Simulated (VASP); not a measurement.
Set up this calculation in VASP 6.6.1, as the native input.

* Task: relaxation of cell and atoms
* Functional: PBE
* Potentials or basis: VASP PAW PBE potentials, release 64 (Sn_d, S, Te)
* Cutoff: 600 eV
* k mesh: 12 × 12 × 1
* Occupations: fermi-dirac, width 0.02 eV
* Spin: no spin polarisation
* Dipole correction: yes
* Further INCAR settings: ALGO = Normal; EDIFF = 1e-06; IBRION = 2; EDIFFG = -0.005; NSW = 80; ISIF = 3

The structure of SnTeS lies in POSCAR:

```
SnTeS
1.0
    3.4934601200      0.0000000000      0.0000000000
   -1.7467300600      3.0254252110      0.0000000000
    0.0000000000      0.0000000000     18.0000000000
Sn S Te
1 1 1
Direct
    0.3333333333      0.6666666667      0.5000000000
    0.6666666667      0.3333333333      0.5947482622
    0.6666666667      0.3333333333      0.4052517378
```

One way to write it, as run:

INCAR

```
ALGO = Normal ; DIPOL = 0.5 0.5 0.500
EDIFF = 1E-6 ; EDIFFG = -0.005
ENCUT = 600 ; GGA = PE
IBRION = 2 ; IDIPOL = 3
ISIF = 3 ; ISMEAR = -1
LASPH = T ; LCHARG = F
LDIPOL = T ; LREAL = F
LWAVE = F ; NELM = 100
NSW = 80 ; PREC = Accurate
SIGMA = 0.02
```

KPOINTS

```
k-points
0
Gamma
  12 12 1
```

Potentials or basis: VASP PAW PBE potentials, release 64 (Sn_d, S, Te).

The run is started by

```sh
$ cat potpaw_PBE.64/Sn_d/POTCAR potpaw_PBE.64/S/POTCAR potpaw_PBE.64/Te/POTCAR > POTCAR
$ mpirun -np 1 vasp_std > vasp.out
```

It gave:

```json
{
 "Relaxed cell": "a = 3.643 Å, b = 3.643 Å, c = 20.211 Å, α = 90.00°, β = 90.00°, γ = 120.00°",
 "Space group after relaxing (to 0.1 Å)": "P3m1 (No. 156)",
 "Energy gained by relaxing": "552.7 meV/atom",
 "Ionic steps": "20",
 "Largest force after relaxing": "0.005 eV/Å",
 "Band gap on the k mesh": "zero (bands 13 and 14 overlap by 2.23 eV)"
}
```

Caveat: spin-orbit coupling is left out, which moves the levels of the heavy elements.

Run time: 21 min on 1 thread of Intel(R) Xeon(R) Platinum 8488C (Sapphire Rapids), with other jobs on the host, peak memory 0.4 GiB.

A closer look at the VASP input:

A setting needs another look in the VASP run above. ISIF = 3 relaxes the whole cell, including the vector across the vacuum. That length has no physical value to relax to, so the relaxed volume means nothing, and if the vacuum shrinks the periodic images begin to interact. Only the in-plane vectors should relax.

So the calculation was run again with this line in the INCAR, all else as before:

```
LATTICE_CONSTRAINTS = .TRUE. .TRUE. .FALSE.
```

|  | first run | second run |
| --- | --- | --- |
| length of the vector across the vacuum (Å) | 20.211 | 18.000 |
| relaxed length of the first cell vector (Å) | 3.643 | 3.641 |
| relaxed length of the second cell vector (Å) | 3.643 | 3.641 |

The first run's third vector and volume are artefacts of the relaxation. The in-plane vectors agree to 0.002 Å, so those stand.

Both runs used VASP 6.6.1, the later one in a build with local bug fixes that don't change this comparison. The second took 35 min on one core of an Intel Xeon Platinum 8375C, on a shared host.
